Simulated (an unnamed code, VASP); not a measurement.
# BN: VASP beside the unnamed code, part 2 of 2

Aim: how closely do two programs agree when they are given the same cell, functional and k mesh? The cell is taken from a series of runs on this material, whose earlier steps may have relaxed, scaled, displaced or heated it; both programs get it as it stands.

VASP 6.6.1 and the unnamed code.

So far: The starting structure; VASP: G0W0 gap, PBE0 form with 50 % exact exchange with an exact-exchange share of 0.5.

**3. The unnamed code: G0W0 gap, PBE0 form with 50 % exact exchange with an exact-exchange share of 0.5**

Level of this step: the unnamed code beside VASP: G0W0 on Kohn-Sham DFT, plane waves, PBE0 form with 50 % exact exchange (unnamed code).

The unnamed code runs on its PAW soft_1 files.

The same cell, functional and mesh now go to the unnamed code, which takes its cutoff from its data sets.

Contents of input.yaml:

```yaml
crystal:
  lattice:
    - [2.50399, 0.0, 0.0]
    - [-1.251995, 2.1685189508, 0.0]
    - [0.0, 0.0, 6.6612]
  atoms:
    - { symbol: B, position: [0.3333333333, 0.6666666667, 0.25] }
    - { symbol: B, position: [0.6666666667, 0.3333333333, 0.75] }
    - { symbol: "N", position: [0.3333333333, 0.6666666667, 0.75] }
    - { symbol: "N", position: [0.6666666667, 0.3333333333, 0.25] }
kpoints:
  mp_grid: { grid: [9, 9, 4] }
hamiltonian:
  xc: { exchange: pbe, correlation: pbe, exx: { coeff: 0.5 } }
  pseudopotentials: { kind: paw, paw: { folder: soft_1 } }
scf:
  occupations: { method: fixed }
gw:
  n_empty_bands: 150
  ecut_chi: 150.0
  qp_bands: [v2, c2]
  qp_kpoints: band_edges
  screening: { model: contour_deformation }
```

Command:

```bash
$ dft run input.yaml --threads 4 --pin off --max-ram 138240MiB --backend cuda --events-out ev --progress --plain --runs-dir out --devices 1 --max-vram 26GiB
```

Numbers of over 12 decimals in the logs are rounded to 6 here.

The log of the run:

```text
GPUs: using 1 of 1 available (devices: 1).
Engine: dft, x86_64-unknown-linux-gnu
Pseudopotentials: kind: paw
Pseudopotential: B, paw, valence charge 3, recommended cutoff 420 eV (normal), soft_1/B.paw
Pseudopotential: N, paw, valence charge 5, recommended cutoff 420 eV (normal), soft_1/N.paw
Functional definition: unnamed
  parameter a_1 = 0.5
  exchange = (1 - a_1)*pbe_x + a_1*exact_x
  correlation = pbe_c
davidson cushion auto → on  (no smearing: the cushion is to keep the highest requested band from converging to the state above it; pin scf.eigensolver.cushion to override)
device memory: the entry about to start is reckoned to put 0.7 GiB on a device that reports 68.5 GiB free (of which the cap on the GPU budget leaves the run 26.0 GiB)
GPU FFT provider: cuFFT
GPU libraries: cuBLAS 13.8.2, cuFFT 12.4.0, cuSOLVER 12.3.4
Crystal: 4 atoms, lattice volume = 36.170 Å³
Basis set: ecut = 420 eV, 713 PW (Γ)
Bands: 12, of which v1, the nominal top of the filled ones, is band 8 counted from 1 (7 counted from 0)
Symmetry: 24 space group operations
Space group: P63/mmc (ITA 194), of the structure as read, at distance tolerance 3.3e-5 Å
k-points: 36 of 324
Non-local potential: B, projectors of the file, l = 0: 2, l = 1: 2, l = 2: 1
Non-local potential: N, projectors of the file, l = 0: 2, l = 1: 2, l = 2: 1
PAW form: soft (Blöchl's): semilocal exchange-correlation on the pseudo side does not see the compensation charge
PAW frozen core: B, regenerated for the run's functional, and the local potential with it (the file was generated under x = pbe(κ = 0.804, μ = 0.219515), c = pbe(β = 0.066725))
PAW frozen core: N, regenerated for the run's functional, and the local potential with it (the file was generated under x = pbe(κ = 0.804, μ = 0.219515), c = pbe(β = 0.066725))
PAW one-centre angular grid: B, 110 points (default); XC on 64 Gauss nodes
PAW one-centre angular grid: N, 110 points (default); XC on 64 Gauss nodes
Initial density: superposition of atomic densities (chi_scale 0.1, normalization cell, long waves kept (reshape's long-wave potential 0.01 eV rms))
Initial wavefunctions: pseudopotential atomic-orbital guess
GPU buffer pool allocated for 14580 grid points (all kernels)
GPU transforms: local potential and band sums: pruned to the plane-wave sphere, on 18×18×45
Functional: x = pbe(κ = 0.804, μ = 0.219515), c = pbe(β = 0.066725), warm-up for x = 0.5 pbe(κ = 0.804, μ = 0.219515) + 0.5 exact, c = pbe(β = 0.066725)
SCF iter   1: F=—  HF=-1087.471742 eV  |F-HF|=—  |Δ(HF+E_count)|=         —  Δρ=1.45e-1  dr2=7.57e0  ethr=1.00e-1  ⟨swp⟩=4.1  Hψ=1659  notcnv=0
preconditioner: auto → none  [insulator: Δε(μ)=5.896 eV  Ē_g=17.043 eV  n_scr=4 (ndim 8)  ℏωp=24.7 eV  f_vac=0.000]
SCF iter   2: F=—  HF=-1085.050534 eV  |F-HF|=—  |Δ(HF+E_count)|=    2.42e0  Δρ=6.80e-2  dr2=8.96e-1  ethr=4.73e-2  ⟨swp⟩=3.2  Hψ=1193  notcnv=0  defer=4
SCF iter   3: F=—  HF=-1084.822288 eV  |F-HF|=—  |Δ(HF+E_count)|=   2.28e-1  Δρ=2.33e-2  dr2=1.08e-1  ethr=5.60e-3  ⟨swp⟩=3.1  Hψ=1063  notcnv=0  defer=5
SCF iter   4: F=—  HF=-1084.813688 eV  |F-HF|=—  |Δ(HF+E_count)|=   8.60e-3  Δρ=7.94e-3  dr2=1.21e-2  ethr=6.73e-4  ⟨swp⟩=2.7  Hψ=1047  notcnv=0  defer=3
iter 5 solved again at ethr=2.14e-6 eV; its pass at ethr=7.58e-5 eV (dr2=3.42e-4 eV) is discarded
SCF iter   5: F=-1084.813507 eV  HF=-1084.813613 eV  |F-HF|=1.06e-4  |Δ(HF+E_count)|=   7.45e-5  Δρ=1.14e-3  dr2=3.32e-4  ethr=2.14e-6  ⟨swp⟩=3.5  Hψ=2249  notcnv=0  defer=3
SCF 1 stopped early in 5 iterations: F = -1084.813507 eV  dr2 = 3.32e-4
  greatest PAW one-centre occupation: 0.800 electrons in one spin orbital (limit 2), on the N atom at site 3 (counted from 0), in its partial waves of l = 0
device memory: the entry about to start is reckoned to put 1.4 GiB on a device that reports 68.4 GiB free (of which the cap on the GPU budget leaves the run 26.0 GiB)
GPU FFT provider: cuFFT
GPU libraries: cuBLAS 13.8.2, cuFFT 12.4.0, cuSOLVER 12.3.4
Initial density: handed on by an earlier stage of this run
Initial wavefunctions: those handed on with the density
GPU buffer pool allocated for 14580 grid points (all kernels)
GPU transforms: local potential and band sums: pruned to the plane-wave sphere, on 18×18×45
Functional: x = 0.5 pbe(κ = 0.804, μ = 0.219515) + 0.5 exact, c = pbe(β = 0.066725)
Exchange kernel: α = 0.5000, full range, Wigner–Seitz truncation, v(0) = 17658.6478 eV·Å³, q-mesh 9×9×4, nearest image of the exchange supercell L = 22.54 Å, pair-density grid 15×15×36, without the augmentation charges, whose exchange is taken in its separable form by FFT convolution over the k-point mesh (sized by the pseudopotential files, 15×15×45 at the most), smooth part of the exact exchange by density-matrix convolution in up to 2.43 GiB of GPU memory as planned if the GPU has room (build and FFT work areas not counted)
Frozen-core exchange: fock
[...]
Exchange-term sweep: 18 of 36 (spin, k) points
Exchange-term sweep: 20 of 36 (spin, k) points
Exchange-term sweep: 22 of 36 (spin, k) points
Exchange-term sweep: 24 of 36 (spin, k) points
Exchange-term sweep: 26 of 36 (spin, k) points
Exchange-term sweep: 27 of 36 (spin, k) points
Exchange-term sweep: 29 of 36 (spin, k) points
Exchange-term sweep: 31 of 36 (spin, k) points
Exchange-term sweep: 33 of 36 (spin, k) points
[...]
NSCF: frozen V_eff on 1 k-points
hybrid SCF converged: 2 outer / 10 inner (+5 warm-up), last move |dexx| = 7.97e-6 eV, tail = 3.66e-7 eV
Stability not checked: this state was not tested for a lower state beside it, because the functional holds exact exchange (a hybrid, or Hartree-Fock), whose exchange loop this test does not read (fock_operator; see scf.lower_state_search)
Free energy (F): -1085.851877 eV
Frozen-core exchange: fock
Harris-Foulkes:  -1085.851877 eV  (|F-HF|=2.42e-8)
Internal energy: -1085.851877 eV  (E = F + TS)
E sigma→0 (E₀):  -1085.851877 eV
Fermi energy:    2.224532 eV
--- Per-component energies (eV) ---
  E_band       = -102.015305
  E_kinetic    = 363.088749
  E_local      = -660.124752  (includes V_loc(G=0)·N_el)
  E_nonlocal   = 83.205443
  E_hartree    = 225.143116
  E_xc         = -101.005497
  E_vxc        = -124.402758  (∫ρ·V_xc dr)
  E_exx        = -91.103635  (= α·E_x^exact, valence–valence)
  E_paw        = -407.044983  (= ΣΔE_a)
  E_vpaw       = -31.859062  (= ΣTr[D̂ρ^β])
  E_aug_tail   = 0.001821  (compensation charges beyond the density's cutoff)
  E_ewald      = -497.875223
  E_core_change = -0.136916  (= ΣΔE_core)
  E_smearing   = -0.000000  (= −TS)
  E_closure    = -0.000000  (closes the sum)
  Σ components = -1085.851877   (vs F -1085.851877, Δ=0.00e0)
--- Band table (eV; the first three rows and the last of 36) ---
  k-point 0: bands = ["-19.1604", "-18.8396", "-5.1264", "-2.6581", "0.4240", "0.4240", "0.4682", "0.4682", "11.3310", "17.4544"]
  k-point 1: bands = ["-19.1157", "-18.8891", "-4.8214", "-3.0958", "0.4305", "0.4305", "0.4618", "0.4618", "12.1291", "16.2645"]
  k-point 2: bands = ["-19.0048", "-19.0048", "-4.0218", "-4.0218", "0.4460", "0.4460", "0.4460", "0.4460", "14.0711", "14.0711"]
  k-point 35: bands = ["-14.7543", "-14.7543", "-7.1495", "-7.1495", "-6.5185", "-6.5185", "2.2245", "2.2245", "11.3222", "11.3222"]
  guard bands above this table: 2 of the run's 12 bands. The solve was not asked for them (output.publish_guard_bands: true or output.eigenvalues: true publishes all)
--- G₀W₀: contour deformation, 5 samples at zero and on the imaginary axis and 2 off it, 324 q-points, 150 empty bands' worth ---
  eigenvalues of the whole cell's RPA ε∞ on this k-mesh (on a slab, of 1 + 4πα/V) = 2.0542, 2.9679, 2.9679; static W/v taken at q = 0 is 0.363221
  bands read: the sum over 158 bands ends inside a degenerate multiplet in 1 slot, whose members it reads at an even weight; the widest, k=0: bands 158 to 159 (counted from 1) at 1/2 each
  gw.qp_kpoints: band_edges: 15 of 36 stored k-points solved, in 1 pass; an edge of the gap read off the rows below is read off those points alone
    valence top: of the k-points left out ik 21 came nearest to being solved in a further pass, in band 8 (counted from 1, as in the quasiparticle table): it holds the edge there only if its correction is more favourable than any solved in that band by at least 0.914 eV; those differ by 0.119 eV
    conduction bottom: of the k-points left out ik 14 came nearest to being solved in a further pass, in band 9 (counted from 1, as in the quasiparticle table): it holds the edge there only if its correction is more favourable than any solved in that band by at least 0.609 eV; those differ by 0.151 eV
    ik  band        ε_KS         Σx   Σc(E_QP)       V_xc       Z   E_QP_lin       E_QP  E_QP is
     0     7      0.4682   -23.6865     2.4635   -22.0461  0.8566     1.2885     1.2912  root
     0     8      0.4682   -23.6865     2.4635   -22.0461  0.8566     1.2885     1.2912  root
     0     9     11.3310    -4.5023    -3.3574    -7.3158  0.8910    10.7881    10.7871  root
     0    10     17.4544    -6.9360    -4.2289   -10.6742  0.8498    16.9651    16.9637  root
     2     7      0.4460   -23.6709     2.4664   -22.0265  0.8565     1.2653     1.2680  root
     2     8      0.4460   -23.6709     2.4664   -22.0265  0.8565     1.2653     1.2680  root
     2     9     14.0711    -5.6553    -3.6759    -8.8211  0.8768    13.5621    13.5610  root
     2    10     14.0711    -5.6553    -3.6759    -8.8211  0.8768    13.5621    13.5610  root
     3     7     -0.0847   -23.5509     2.5272   -21.8530  0.8550     0.7417     0.7445  root
     3     8     -0.0330   -23.5893     2.5212   -21.8997  0.8551     0.7958     0.7986  root
     3     9     11.7796    -4.4525    -3.3784    -7.2849  0.8904    11.2346    11.2336  root
     3    10     17.3255    -7.2442    -4.2482   -11.0218  0.8482    16.8563    16.8549  root
     5     7     -0.0590   -23.5701     2.5242   -21.8764  0.8550     0.7686     0.7714  root
     5     8     -0.0590   -23.5701     2.5242   -21.8764  0.8550     0.7686     0.7714  root
     5     9     14.3970    -5.6980    -3.6900    -8.8834  0.8756    13.8934    13.8923  root
     5    10     14.3970    -5.6980    -3.6900    -8.8834  0.8756    13.8934    13.8923  root
    12     7      0.1947   -19.3114     2.1184   -17.8773  0.8488     0.8767     0.8790  root
    12     8      1.5310   -20.6687     2.0529   -19.3627  0.8497     2.2754     2.2779  root
    12     9     11.1457    -5.4186    -3.7052    -8.7132  0.8789    10.7358    10.7350  root
    12    10     12.7416    -7.0487    -3.9207   -10.6172  0.8663    12.3900    12.3894  root
    13     7      0.3896   -19.4909     2.1053   -18.0773  0.8491     1.0790     1.0813  root
    13     8      1.3375   -20.4587     2.0597   -19.1352  0.8497     2.0713     2.0737  root
    13     9     11.2304    -5.5347    -3.6895    -8.8193  0.8786    10.8261    10.8254  root
    13    10     12.3384    -6.6448    -3.8239   -10.1042  0.8703    11.9744    11.9738  root
[...]
34     7      2.1886   -20.6688     1.9508   -19.4389  0.8525     2.9073     2.9095  root
    34     8      2.1886   -20.6688     1.9508   -19.4389  0.8525     2.9073     2.9095  root
    34     9     11.4522    -5.8019    -3.9268    -9.3183  0.8722    11.0426    11.0419  root
    34    10     11.4522    -5.8019    -3.9268    -9.3183  0.8722    11.0426    11.0419  root
    35     7      2.2245   -20.7577     1.9562   -19.5258  0.8524     2.9466     2.9488  root
    35     8      2.2245   -20.7577     1.9562   -19.5258  0.8524     2.9466     2.9488  root
    35     9     11.3222    -5.6375    -3.9019    -9.1236  0.8735    10.9071    10.9064  root
    35    10     11.3222    -5.6375    -3.9019    -9.1236  0.8735    10.9071    10.9064  root
```

Elapsed: 34 s, on 1 × NVIDIA H100 80GB HBM3 (shared by up to 3 runs) with 4 threads of AMD EPYC 7R13 (Zen 3), shared host; peak memory 1.6 GiB.

**4. Differences**

Known differences besides the potentials themselves: exact exchange at q = 0 is treated differently, which shows on coarse meshes; VASP keeps PBE cores, the unnamed code makes them for the functional; fixed occupations in the unnamed code, narrow Gaussian smearing in VASP; the cutoff is 420 eV in the unnamed code and 450 eV in VASP; the unnamed code integrates over frequency by contour deformation, VASP on a grid of NOMEGA points; the unnamed code's G0W0 levels solve the quasiparticle equation, VASP's are linearised. Total energies have different zeros and are not compared.

Compared:

```csv
quantity,unnamed code,VASP,difference
G0W0 gap on the mesh (eV),7.54,7.56,-0.02
Kohn-Sham gap under it (eV),8.68,8.69,-0.01
```

**5. Outcome**

- difference in G0W0 gap on the mesh (G0W0 gap, PBE0 form with 50 % exact exchange with an exact-exchange share of 0.5): -0.018 eV

The difference in G0W0 gap on the mesh is -0.018 eV (G0W0 gap, PBE0 form with 50 % exact exchange with an exact-exchange share of 0.5). Such differences can come from data sets, numerical settings and the points named under the comparisons, not from the functional's error against experiment.

[Lines on the potential files, build, host, timing and source positions are cut from VASP's logs without a mark.]

[Logs are printed without paths, hosts, clocks, repeated set-up lines and the standing remarks that a program may print on its own settings, such as how far it seeks lower states.]

[Hosts, paths, dates, database ids (printed as entryN), source tags and the programs' standing remarks are cut or masked in the printed files.]
